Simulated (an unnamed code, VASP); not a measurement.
# Zn3SbN3 in two plane-wave programs, part 2 of 2

One calculation is typed for both programs; each brings its own data sets. How far apart do they land? The cell is taken from a series of runs on this material, whose earlier steps may have relaxed, scaled, displaced or heated it; both programs get it as it stands.

VASP 6.6.1 and the unnamed code.

So far: Set-up; VASP: G0W0 gap, PBE.

**3. The unnamed code: G0W0 gap, PBE**

Level of this step: the unnamed code beside VASP: G0W0 on Kohn-Sham DFT, plane waves, PBE (unnamed code).

The unnamed code runs on its PAW soft_1 files.

The same cell, functional and mesh now go to the unnamed code, which takes its cutoff from its data sets.

File input.yaml:

```yaml
crystal:
  lattice:
    - [3.529645129, -3.283248115, 0.0]
    - [3.529645129, 3.283248115, 0.0]
    - [-3.3442202977, 0.0, 4.5561292986]
  atoms:
    - { symbol: Zn, position: [0.6472158037, 0.6472158037, 0.1189086107] }
    - { symbol: Zn, position: [0.7534787358, 0.3133615557, 0.5144390444] }
    - { symbol: Zn, position: [0.3133615557, 0.7534787358, 0.5144390444] }
    - { symbol: Sb, position: [0.0543102333, 0.0543102333, 0.0006385362] }
    - { symbol: "N", position: [0.4139368464, 0.9435234632, 0.3047115079] }
    - { symbol: "N", position: [0.9435234632, 0.4139368464, 0.3047115079] }
    - { symbol: "N", position: [0.7000333718, 0.7000333718, 0.8142597586] }
kpoints:
  mp_grid: { grid: [4, 4, 4] }
hamiltonian:
  xc: pbe
  pseudopotentials: { kind: paw, paw: { folder: soft_1 } }
scf:
  occupations: { method: fixed }
gw:
  n_empty_bands: 381
  ecut_chi: 140
  qp_bands: [v2, c2]
  qp_kpoints: band_edges
  screening: { model: contour_deformation }
```

Run with:

```
> dft run input.yaml --threads 2 --pin off --max-ram 92160MiB --backend cuda --events-out ev --progress --plain --runs-dir out --devices 1 --max-vram 13GiB
```

Numbers of over 12 decimals in the logs are rounded to 6 here.

Output:

```text
GPUs: using 1 of 1 available (devices: 1).
Engine: dft, x86_64-unknown-linux-gnu
Pseudopotentials: kind: paw
Pseudopotential: Zn, paw, valence charge 12, recommended cutoff 420 eV (normal), soft_1/Zn.paw
Pseudopotential: Sb, paw, valence charge 15, recommended cutoff 420 eV (normal), soft_1/Sb.paw
Pseudopotential: N, paw, valence charge 5, recommended cutoff 420 eV (normal), soft_1/N.paw
Functional definition: PBE
  parameter kappa = 0.804
  parameter beta = 0.066725
  exchange = pbe_x(kappa = kappa, mu = beta*pi^2/3)
  correlation = pbe_c(beta = beta)
device memory: the entry about to start is reckoned to put 1.6 GiB on a device that reports 51.4 GiB free (of which the cap on the GPU budget leaves the run 13.0 GiB)
GPU FFT provider: cuFFT
GPU libraries: cuBLAS 13.8.2, cuFFT 12.4.0, cuSOLVER 12.3.4
Crystal: 7 atoms, lattice volume = 105.599 Å³
Basis set: ecut = 420 eV, 2061 PW (Γ)
Bands: 40, of which v1, the nominal top of the filled ones, is band 33 counted from 1 (32 counted from 0)
Symmetry: 2 space group operations
Space group: Cm (ITA 8), of the structure as read, at distance tolerance 4.7e-5 Å
k-points: 24 of 64 (time reversal used)
Non-local potential: Zn, projectors of the file, l = 0: 2, l = 1: 2, l = 2: 3, l = 3: 1
Non-local potential: Sb, projectors of the file, l = 0: 2, l = 1: 2, l = 2: 2, l = 3: 1
Non-local potential: N, projectors of the file, l = 0: 2, l = 1: 2, l = 2: 1
PAW form: soft (Blöchl's): semilocal exchange-correlation on the pseudo side does not see the compensation charge
PAW one-centre angular grid: Zn, 590 points (default); XC on 64 Gauss nodes
PAW one-centre angular grid: Sb, 590 points (default); XC on 64 Gauss nodes
PAW one-centre angular grid: N, 110 points (default); XC on 64 Gauss nodes
Initial density: superposition of atomic densities (chi_scale 0.1, normalization cell, long waves kept (reshape's long-wave potential 0.03 eV rms))
Initial wavefunctions: pseudopotential atomic-orbital guess
GPU buffer pool allocated for 51840 grid points (all kernels)
GPU transforms: local potential and band sums: pruned to the plane-wave sphere, on 36×36×40
Functional: x = pbe(κ = 0.804, μ = 0.219515), c = pbe(β = 0.066725)
SCF iter   1: F=—  HF=-17594.511954 eV  |F-HF|=—  |Δ(HF+E_count)|=         —  Δρ=7.34e-2  dr2=7.04e0  ethr=3.10e-3  ⟨swp⟩=4.9  Hψ=3777  notcnv=0  defer=114
preconditioner: auto → Resta (q_TF=auto, 2.523 Å⁻¹)  ε∞=5.2  [insulator: Δε(μ)=2.052 eV  Ē_g=14.328 eV  n_scr=30 (ndim 8)  ℏωp=29.4 eV  f_vac=0.011  ε∞_Penn≈5.2]
SCF iter   2: F=—  HF=-17592.881140 eV  |F-HF|=—  |Δ(HF+E_count)|=    1.63e0  Δρ=2.87e-2  dr2=5.25e-1  ethr=3.10e-3  ⟨swp⟩=3.0  Hψ=1993  notcnv=0  defer=115
SCF iter   3: F=—  HF=-17592.785890 eV  |F-HF|=—  |Δ(HF+E_count)|=   9.53e-2  Δρ=1.53e-2  dr2=2.00e-1  ethr=7.96e-4  ⟨swp⟩=3.0  Hψ=1779  notcnv=0  defer=117
SCF iter   4: F=—  HF=-17592.778346 eV  |F-HF|=—  |Δ(HF+E_count)|=   7.54e-3  Δρ=8.65e-3  dr2=4.35e-2  ethr=3.03e-4  ⟨swp⟩=2.0  Hψ=1540  notcnv=0  defer=117
SCF iter   5: F=—  HF=-17592.767503 eV  |F-HF|=—  |Δ(HF+E_count)|=   1.08e-2  Δρ=1.83e-3  dr2=3.10e-3  ethr=6.59e-5  ⟨swp⟩=2.0  Hψ=1777  notcnv=0  defer=119
SCF iter   6: F=—  HF=-17592.768913 eV  |F-HF|=—  |Δ(HF+E_count)|=   1.41e-3  Δρ=4.33e-4  dr2=2.38e-4  ethr=4.70e-6  ⟨swp⟩=2.0  Hψ=1596  notcnv=0  defer=120
SCF iter   7: F=—  HF=-17592.769125 eV  |F-HF|=—  |Δ(HF+E_count)|=   2.12e-4  Δρ=2.68e-4  dr2=6.85e-5  ethr=3.61e-7  ⟨swp⟩=2.0  Hψ=1735  notcnv=0  defer=118
SCF iter   8: F=—  HF=-17592.769153 eV  |F-HF|=—  |Δ(HF+E_count)|=   2.82e-5  Δρ=2.47e-4  dr2=4.14e-5  ethr=1.04e-7  ⟨swp⟩=2.0  Hψ=1704  notcnv=0  defer=63
SCF iter   9: F=—  HF=-17592.769141 eV  |F-HF|=—  |Δ(HF+E_count)|=   1.17e-5  Δρ=5.00e-5  dr2=2.06e-6  ethr=6.27e-8  ⟨swp⟩=2.0  Hψ=1502  notcnv=0  defer=62
SCF iter  10: F=—  HF=-17592.769143 eV  |F-HF|=—  |Δ(HF+E_count)|=   1.25e-6  Δρ=2.48e-5  dr2=6.06e-7  ethr=3.12e-9  ⟨swp⟩=2.0  Hψ=1503  notcnv=0  defer=69
SCF iter  11: F=—  HF=-17592.769143 eV  |F-HF|=—  |Δ(HF+E_count)|=   5.20e-7  Δρ=1.99e-5  dr2=4.66e-7  ethr=9.18e-10  ⟨swp⟩=2.0  Hψ=1582  notcnv=0  defer=73
SCF iter  12: F=-17592.769143 eV  HF=-17592.769143 eV  |F-HF|=1.25e-8  |Δ(HF+E_count)|=   6.15e-8  Δρ=4.97e-6  dr2=2.12e-8  ethr=1.52e-10  ⟨swp⟩=9.5  Hψ=4206  notcnv=0
SCF 1 converged in 12 iterations: F = -17592.769143 eV  dr2 = 2.12e-8
  greatest PAW one-centre occupation: 0.996 electrons in one spin orbital (limit 2), on the Sb atom at site 3 (counted from 0), in its partial waves of l = 2
device memory: the entry about to start is reckoned to put 1.6 GiB (of the 1.7 GiB reckoned in all, the device holds 0.2 GiB already) on a device that reports 49.1 GiB free (of which the cap on the GPU budget leaves the run 12.9 GiB)
NSCF: frozen V_eff on 24 k-points, pencils in batches of 32, up to order 160
[...]
k-point 1: bands = [... 29 lower, 6.1021, 6.7117, 7.2234, 7.8029, 9.4127, 11.4072, 11.4375, 12.4737, ... 3 higher]
  k-point 2: bands = [... 29 lower, 6.4967, 6.6429, 7.0222, 7.7600, 9.7719, 10.6825, 10.7921, 12.7925, ... 3 higher]
  k-point 23: bands = [... 29 lower, 6.8358, 6.9444, 7.2443, 7.9316, 11.0910, 12.0701, 12.2911, 12.7567, ... 3 higher]
--- G₀W₀: contour deformation, 7 samples at zero and on the imaginary axis and 2 off it, 64 q-points, 381 empty bands' worth ---
  eigenvalues of the whole cell's RPA ε∞ on this k-mesh (on a slab, of 1 + 4πα/V) = 7.1709, 7.9469, 8.1828; static W/v taken at q = 0 is 0.128963
  gw.qp_kpoints: band_edges: 19 of 24 stored k-points solved, in 1 pass; an edge of the gap read off the rows below is read off those points alone
    valence top: of the k-points left out ik 15 came nearest to being solved in a further pass, in band 33 (counted from 1, as in the quasiparticle table): it holds the edge there only if its correction is more favourable than any solved in that band by at least 0.493 eV; those differ by 0.107 eV
    conduction bottom: of the k-points left out ik 12 came nearest to being solved in a further pass, in band 34 (counted from 1, as in the quasiparticle table): it holds the edge there only if its correction is more favourable than any solved in that band by at least 0.826 eV; those differ by 0.189 eV
    ik  band        ε_KS         Σx   Σc(E_QP)       V_xc       Z   E_QP_lin       E_QP  E_QP is
     0    32      7.2457   -24.9126     3.6930   -20.6316  0.7255     6.6492     6.6577  root
     0    33      7.3533   -24.6241     3.3688   -20.6525  0.7332     6.7421     6.7506  root
     0    34     10.2801   -10.4777    -3.6384   -14.3053  0.7793    10.4698    10.4692  root
     0    35     11.1527   -13.1108    -3.3621   -16.7260  0.7542    11.4071    11.4058  root
     1    32      7.2234   -24.8973     3.7086   -20.6219  0.7241     6.6487     6.6566  root
     1    33      7.8029   -22.7048     2.7288   -19.4595  0.7390     7.2811     7.2864  root
     1    34      9.4127   -11.3205    -3.1727   -14.6455  0.7796     9.5653     9.5650  root
     1    35     11.4072   -10.1228    -4.0115   -14.4166  0.7593    11.6912    11.6894  root
     2    32      7.0222   -24.1154     3.6931   -19.8924  0.7202     6.4851     6.4924  root
     2    33      7.7600   -22.1361     2.4810   -19.1333  0.7420     7.2328     7.2381  root
     2    34      9.7719   -11.4118    -3.2909   -14.9444  0.7700    10.0144    10.0135  root
     2    35     10.6825    -9.9914    -3.7209   -13.8872  0.7752    10.8579    10.8574  root
     3    32      7.0755   -25.2454     3.7964   -20.8379  0.7231     6.4545     6.4645  root
     3    33      7.7531   -22.8358     2.9020   -19.3931  0.7377     7.2063     7.2123  root
     3    34     10.4266   -11.1984    -3.4646   -14.8905  0.7683    10.6551    10.6542  root
     3    35     11.1864   -10.4265    -3.7999   -14.4745  0.7634    11.4357    11.4345  root
     4    32      6.7962   -23.9043     3.5853   -19.7195  0.7223     6.1865     6.1968  root
     4    33      7.6455   -21.7475     2.6671   -18.5316  0.7400     7.0905     7.0968  root
     4    34     10.2065   -11.6599    -3.4385   -15.3568  0.7680    10.4660    10.4650  root
     4    35     10.7373   -10.4165    -3.6123   -14.2497  0.7680    10.9590    10.9582  root
     5    32      7.0444   -24.4172     3.7221   -20.1357  0.7216     6.4768     6.4851  root
     5    33      7.6204   -21.3809     2.4515   -18.4004  0.7411     7.0857     7.0914  root
     5    34     10.1599   -11.3868    -3.4031   -15.0539  0.7663    10.4250    10.4240  root
     5    35     10.8539   -10.8516    -3.5879   -14.6699  0.7646    11.0852    11.0843  root
[...]
22    32      7.4979   -23.0062     3.0081   -19.4373  0.7364     6.9303     6.9372  root
    22    33      7.5330   -25.2949     3.7177   -21.0469  0.7231     6.9962     7.0028  root
    22    34     10.7900   -10.2696    -3.9702   -14.5637  0.7695    11.1158    11.1140  root
    22    35     11.5033   -10.6535    -4.0666   -15.1029  0.7507    11.8900    11.8860  root
    23    32      7.2443   -26.0476     3.8499   -21.6191  0.7252     6.6579     6.6658  root
    23    33      7.9316   -25.4935     3.6515   -21.3458  0.7243     7.4302     7.4355  root
    23    34     11.0910    -8.7952    -3.9648   -12.9881  0.7658    11.3202    11.3191  root
    23    35     12.0701    -9.7666    -4.2138   -14.2697  0.7433    12.3614    12.3594  root
```

The job ended after 60 s (1 × NVIDIA H100 80GB HBM3 (shared by up to 6 runs) with 2 threads of AMD EPYC 7R13 (Zen 3), shared host; peak memory 2.2 GiB).

**4. Comparison**

Known differences besides the potentials themselves: fixed occupations in the unnamed code, narrow Gaussian smearing in VASP; the data sets hold 66 valence electrons in the unnamed code (on its PAW soft_1 files) and 90 in VASP; the cutoff is 420 eV in the unnamed code and 450 eV in VASP; VASP leaves aspherical gradient terms in its spheres out (LASPH is not set), the unnamed code keeps them; the unnamed code integrates over frequency by contour deformation, VASP on a grid of NOMEGA points; the unnamed code's G0W0 levels solve the quasiparticle equation, VASP's are linearised. Total energies have different zeros and are not compared.

The two programs side by side:

| quantity | unnamed code | VASP | difference |
| --- | --- | --- | --- |
| G0W0 gap on the mesh (eV) | 2.09 | 2.40 | -0.32 |
| Kohn-Sham gap under it (eV) | 1.41 | 1.41 | 0.00 |

VASP's log warns that its frequency grid doesn't suit quasiparticle energies on this mesh.

**5. Outcome**

```yaml
difference_in_g0w0_gap_on_the_mesh_g0w0_gap_pbe: -0.32 eV
```

What this shows: The difference in G0W0 gap on the mesh is -0.32 eV (G0W0 gap, PBE). The data sets hold unlike numbers of valence electrons (66 in the unnamed code and 90 in VASP), so part of the differences comes from the potentials. Part of the difference in the G0W0 gap can come from VASP's linearised levels. Such differences can come from data sets, numerical settings and the points named under the comparisons, not from the functional's error against experiment.

**Rerun on a finer frequency grid**

The run discussed here is from an earlier part, so its input isn't shown above.

The log of VASP's G0W0 run holds a warning that should have been acted on:

```text
 -----------------------------------------------------------------------------
|                                                                             |
|           W    W    AA    RRRRR   N    N  II  N    N   GGGG   !!!           |
|           W    W   A  A   R    R  NN   N  II  NN   N  G    G  !!!           |
|           W    W  A    A  R    R  N N  N  II  N N  N  G       !!!           |
|           W WW W  AAAAAA  RRRRR   N  N N  II  N  N N  G  GGG   !            |
|           WW  WW  A    A  R   R   N   NN  II  N   NN  G    G                |
|           W    W  A    A  R    R  N    N  II  N    N   GGGG   !!!           |
|                                                                             |
|     Automatic setting of frequency mesh for GW failed. Frequency mesh       |
|     properly not suitable for determining QP energies. Consider             |
|     increasing number of kpoints.                                           |
|                                                                             |
 -----------------------------------------------------------------------------
```

The input set NOMEGA = 64 and nothing else about the grid, which reaches 279 eV with a spacing of 1.27 eV near 10 eV. Its first step, 1.34 eV, is too large beside a starting gap of 1.41 eV. The warning suggests more k points, but the grid itself can be refined on the same mesh. A coarse grid also brings a wide broadening, because the default CSHIFT goes as OMEGAMAX/NOMEGA, and that shifts the quasiparticle levels.

The cure is more frequencies, with the end of the grid's dense part (OMEGAMAX) set by hand. CSHIFT is fixed as well, or the broadening would change with every grid. After a fresh ground state and empty bands, the GW step runs with these changes:

```diff
-NOMEGA = 64
+NOMEGA = 384
+MAXMEM = 1400
+OMEGAMAX = 30
+CSHIFT = 0.2
```

MAXMEM only caps each rank's memory. Started by `mpirun -np 27 vasp_std`, it gives these band edges in OUTCAR:

```text
 k-point   6 :      -0.2500    0.2500    0.0000
  band No.  KS-energies  QP-energies   sigma(KS)   V_xc(KS)     V^pw_x(r,r')   Z            occupation Imag(sigma)
    ...
     45       3.7996       3.3523     -18.6601     -18.0518     -21.4990       0.7354       2.0000       0.0383
    ...
 k-point   8 :       0.0000    0.0000    0.2500
  band No.  KS-energies  QP-energies   sigma(KS)   V_xc(KS)     V^pw_x(r,r')   Z            occupation Imag(sigma)
    ...
     46       5.2123       5.3937     -12.6265     -12.8601      -9.5082       0.7766       0.0000      -0.0361
```

One finer run alone wouldn't show convergence, so it is part of a series:

| run | NOMEGA | OMEGAMAX (eV) | CSHIFT (eV) | spacing near 10 eV (eV) | grid warning | gap (eV) |
| --- | --- | --- | --- | --- | --- | --- |
| first run | 64 | default | default | 1.27 | yes | 2.403 |
| the same again | 64 | default | default | 1.27 | yes | 2.403 |
| test | 192 | 30 | 0.4 | 0.30 | no | 2.060 |
| test | 192 | 30 | 0.2 | 0.30 | no | 2.041 |
| rerun | 384 | 30 | 0.2 | 0.15 | no | 2.041 |

Doubling the grid from 192 to 384 points moves the gap by under 1 meV, and the warning is gone. Halving the broadening from 0.4 to 0.2 eV moves it by 18 meV. The rerun is thus converged in the frequency integration to about 0.02 eV. Differences are taken before rounding. The first run was on 16 MPI ranks of Intel Xeon Platinum 8259CL at 2.50GHz (Skylake/Cascade Lake), shared host. The new runs used another build of VASP 6.6.1, on 27 MPI ranks of AMD EPYC (Zen 3) in a virtual machine, shared host.

The quasiparticle gap on this mesh is 2.04 eV, not 2.40 eV: the first grid put it 0.36 eV (18 %) too high. The GW correction to the starting gap is +0.63 eV in place of +0.99 eV. Any other number that rests on VASP's first quasiparticle levels is still that of the coarse grid. Convergence in the bands, the response cutoff and the k mesh is a separate matter, which this test doesn't settle.

Beside the unnamed code, whose run is unchanged:

| quantity (eV) | unnamed code | VASP, first | VASP, rerun | difference, first | difference, rerun |
| --- | --- | --- | --- | --- | --- |
| G0W0 gap | 2.09 | 2.40 | 2.04 | -0.32 | +0.04 |

The two programs' G0W0 gaps were 0.32 eV apart, and now are 0.04 eV apart. Most of the first difference came from VASP's frequency grid.

[Lines on the potential files, build, host, timing and source positions are cut from VASP's logs without a mark.]

[Logs are printed without paths, hosts, clocks, repeated set-up lines and the standing remarks that a program may print on its own settings, such as how far it seeks lower states.]

[Hosts, paths, dates, database ids (printed as entryN), source tags and the programs' standing remarks are cut or masked in the printed files.]
